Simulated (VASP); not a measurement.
# CaMn2Bi2: what a Hubbard U does to the moments, part 2 of 2

How do the moments of CaMn2Bi2 change with U? The starting structure is a computed structure from the Materials Project. The reference starts from ferromagnetic moments.

VASP 6.6.1.

Results so far: PBEsol 4.12 μB on Mn; PBEsol+U (Mn d 1 eV) 4.28 μB on Mn.

**4. Run with PBEsol+U (Mn d 2 eV) (continued)**

Level of this step: PBEsol, DFT+U (Mn d 2 eV), spin-polarised from a ferromagnetic start; plane waves and PAW (Bi_d, Mn_pv, Ca_sv) (VASP).

OUTCAR, selected parts (step 4):

```text
  Total       -0.4656726     -0.4656726     -0.9261421      0.0000000      0.0000000      0.0000000
  in kB       -5.2079415     -5.2079415    -10.3576928      0.0000000      0.0000000      0.0000000
  external PRESSURE =      -6.9245252 kB  Pullay stress =       0.0000000 kB

 POSITION                                       TOTAL-FORCE (eV/Angst)
 -----------------------------------------------------------------------------------
     -0.00000      2.67104      5.80580        -0.000000      0.000000      0.203381
      2.31319      1.33552      1.92299         0.000000     -0.000000     -0.203381
     -0.00000      2.67104      2.93126         0.000000      0.000000     -0.063314
      2.31319      1.33552      4.79753         0.000000     -0.000000      0.063314
      0.00000      0.00000      0.00000         0.000000      0.000000     -0.000000
 -----------------------------------------------------------------------------------
    total drift:                               -0.000000      0.000000     -0.000000

  FREE ENERGIE OF THE ION-ELECTRON SYSTEM (eV)
  ---------------------------------------------------
  free  energy   TOTEN  =       -27.9737271401 eV

  energy  without entropy=      -27.9730981162  energy(sigma->0) =      -27.97351747

 magnetization (x)
# of ion       s       p       d       tot
------------------------------------------
    1        0.007  -0.024   0.013  -0.003
    2        0.007  -0.024   0.013  -0.003
    3        0.050   0.051   4.300   4.400
    4        0.050   0.051   4.300   4.400
    5        0.005   0.001   0.039   0.045
--------------------------------------------------
tot          0.119   0.054   8.665   8.838

[... 2 parts as in an earlier step ...]

[... 1 further part left out ...]
[key lines of the parts left out:]
E-fermi :   5.3524
```

PBEsol+U (Mn d 2 eV): the moments inside the Mn spheres have a mean size of 4.40 μB, and the cell carries 9.76 μB, with no gap.

**5. Run with PBEsol+U (Mn d 4 eV)**

Against step 2 the input has LDAU = .TRUE., LDAUTYPE = 2, LDAUL = -1 2 -1, LDAUU = 0 4 0, LDAUJ = 0 0 0, LDAUPRINT = 1 and LASPH = .TRUE..

The input, INCAR:

```
SYSTEM = CaMn2Bi2
PREC = Accurate
ENCUT = 400
EDIFF = 1E-06
NELM = 150
ISMEAR = 1
SIGMA = 0.1
LREAL = .FALSE.
ALGO = Normal
GGA = PS
NBANDS = 43
ISPIN = 2
MAGMOM = 0 0 4 4 0
LDAU = .TRUE.
LDAUTYPE = 2
LDAUL = -1 2 -1
LDAUU = 0 4 0
LDAUJ = 0 0 0
LDAUPRINT = 1
LASPH = .TRUE.
LMAXMIX = 4
LORBIT = 11
LWAVE = .FALSE.
LCHARG = .FALSE.
KPAR = 4
```

The input, POSCAR:

```
CaMn2Bi2
1.0
    4.6263818529      0.0000000000      0.0000000000
   -2.3131909265      4.0065642123      0.0000000000
    0.0000000000      0.0000000000      7.7287920000
Bi Mn Ca
2 2 1
Direct
    0.3333333333      0.6666666667      0.7511910000
    0.6666666667      0.3333333333      0.2488090000
    0.3333333333      0.6666666667      0.3792650000
    0.6666666667      0.3333333333      0.6207350000
    0.0000000000      0.0000000000      0.0000000000
```

The input, KPOINTS:

```
Automatic mesh
0
Gamma
8 8 4
0 0 0
```

The projector-augmented-wave data sets are Bi_d, Mn_pv and Ca_sv (PBE family, release 64).

The run is started by

```
$ mpirun -np 4 vasp_std
```

The log of the run:

```text
[... set-up lines as in an earlier step ...]
 entering main loop
       N       E                     dE             d eps       ncg     rms          rms(c)
DAV:   1     0.728789216370E+03    0.72879E+03   -0.31486E+04  6068   0.151E+03
DAV:   2     0.415528648559E+02   -0.68724E+03   -0.66944E+03  6048   0.475E+02
DAV:   3    -0.221848010470E+02   -0.63738E+02   -0.61902E+02  6806   0.162E+02
DAV:   4    -0.256531359719E+02   -0.34683E+01   -0.34340E+01  9229   0.359E+01
[...]
DAV:  13    -0.268259829806E+02   -0.60936E-04   -0.11768E-04  8671   0.678E-02    0.219E-02
DAV:  14    -0.268259872720E+02   -0.42914E-05   -0.76367E-06  8262   0.234E-02    0.646E-03
DAV:  15    -0.268259876916E+02   -0.41962E-06   -0.31182E-06  6607   0.117E-02
   1 F= -.26825988E+02 E0= -.26825939E+02  d E =-.147154E-03  mag=     9.8890
```

Elapsed: 2.3 min, on 4 MPI ranks of Intel Xeon Platinum 8488C (Sapphire Rapids), shared host; peak memory 1.5 GiB.

OUTCAR, selected parts (step 5):

```text
  Total        0.6017883      0.6017883      0.0855841     -0.0000000      0.0000000      0.0000000
  in kB        6.7302183      6.7302183      0.9571468     -0.0000000      0.0000000      0.0000000
  external PRESSURE =       4.8058611 kB  Pullay stress =       0.0000000 kB

 POSITION                                       TOTAL-FORCE (eV/Angst)
 -----------------------------------------------------------------------------------
     -0.00000      2.67104      5.80580        -0.000000     -0.000000      0.409355
      2.31319      1.33552      1.92299         0.000000      0.000000     -0.409355
     -0.00000      2.67104      2.93126        -0.000000      0.000000     -0.123740
      2.31319      1.33552      4.79753        -0.000000      0.000000      0.123740
      0.00000      0.00000      0.00000        -0.000000      0.000000      0.000000
 -----------------------------------------------------------------------------------
    total drift:                               -0.000000      0.000000     -0.000000

  FREE ENERGIE OF THE ION-ELECTRON SYSTEM (eV)
  ---------------------------------------------------
  free  energy   TOTEN  =       -26.8259876916 eV

  energy  without entropy=      -26.8258405372  energy(sigma->0) =      -26.82593864

 magnetization (x)
# of ion       s       p       d       tot
------------------------------------------
    1        0.006  -0.036   0.012  -0.018
    2        0.006  -0.036   0.012  -0.018
    3        0.050   0.051   4.442   4.543
    4        0.050   0.051   4.442   4.543
    5        0.004   0.000   0.028   0.032
--------------------------------------------------
tot          0.117   0.030   8.935   9.082

[... 2 parts as in an earlier step ...]

[... 1 further part left out ...]
[key lines of the parts left out:]
E-fermi :   5.6015
```

PBEsol+U (Mn d 4 eV): the moments inside the Mn spheres have a mean size of 4.54 μB, and the cell carries 9.89 μB, with no gap.

**6. All runs side by side**

| run | mean size of the moment on Mn (μB) | cell (μB) | gap on the mesh (eV) | core minutes |
| --- | --- | --- | --- | --- |
| PBEsol | 4.12 | 9.2 | none | 8.47 |
| PBEsol+U (Mn d 1 eV) | 4.28 | 9.55 | none | 8.87 |
| PBEsol+U (Mn d 2 eV) | 4.4 | 9.76 | none | 9.94 |
| PBEsol+U (Mn d 4 eV) | 4.54 | 9.89 | none | 9.27 |

Core minutes are wall time times ranks of the run shown, on a shared host.

**7. Results**

- mean size of the moment on Mn, PBEsol: 4.12 μB
- mean size of the moment on Mn, PBEsol+U (Mn d 1 eV): 4.28 μB
- mean size of the moment on Mn, PBEsol+U (Mn d 2 eV): 4.40 μB
- mean size of the moment on Mn, PBEsol+U (Mn d 4 eV): 4.54 μB

What this shows: In order of rising U the Mn moment is 4.12, 4.28, 4.40, 4.54 μB, and no run opens a gap in this ferromagnetic order. DFT+U can end in one of several states, and no search among them was made. LASPH is on in some of these runs and off in others, which adds a little to the differences. Orbital moments aren't included. Experiment finds antiferromagnetic order in this phase at low temperature (arxiv:1907.07203), which need not be an order tried here. Moments are counted inside the PAW spheres, so the part between the atoms is missing from them. The magnetic order was set by hand and not searched for; longer or canted orders weren't tried. Another run with the same input but another start ends lower by 99 meV an atom, with moments of up to 4.0 μB that cancel in the cell; so the state that PBEsol gives here isn't the lowest. Further runs on this material are not shown.

[Lines on the potential files, build, host, timing and source positions are cut from VASP's logs without a mark.]

[Logs are printed without paths, hosts, clocks, repeated set-up lines and the standing remarks that a program may print on its own settings, such as how far it seeks lower states.]

[Hosts, paths, dates, database ids (printed as entryN), source tags and the programs' standing remarks are cut or masked in the printed files.]
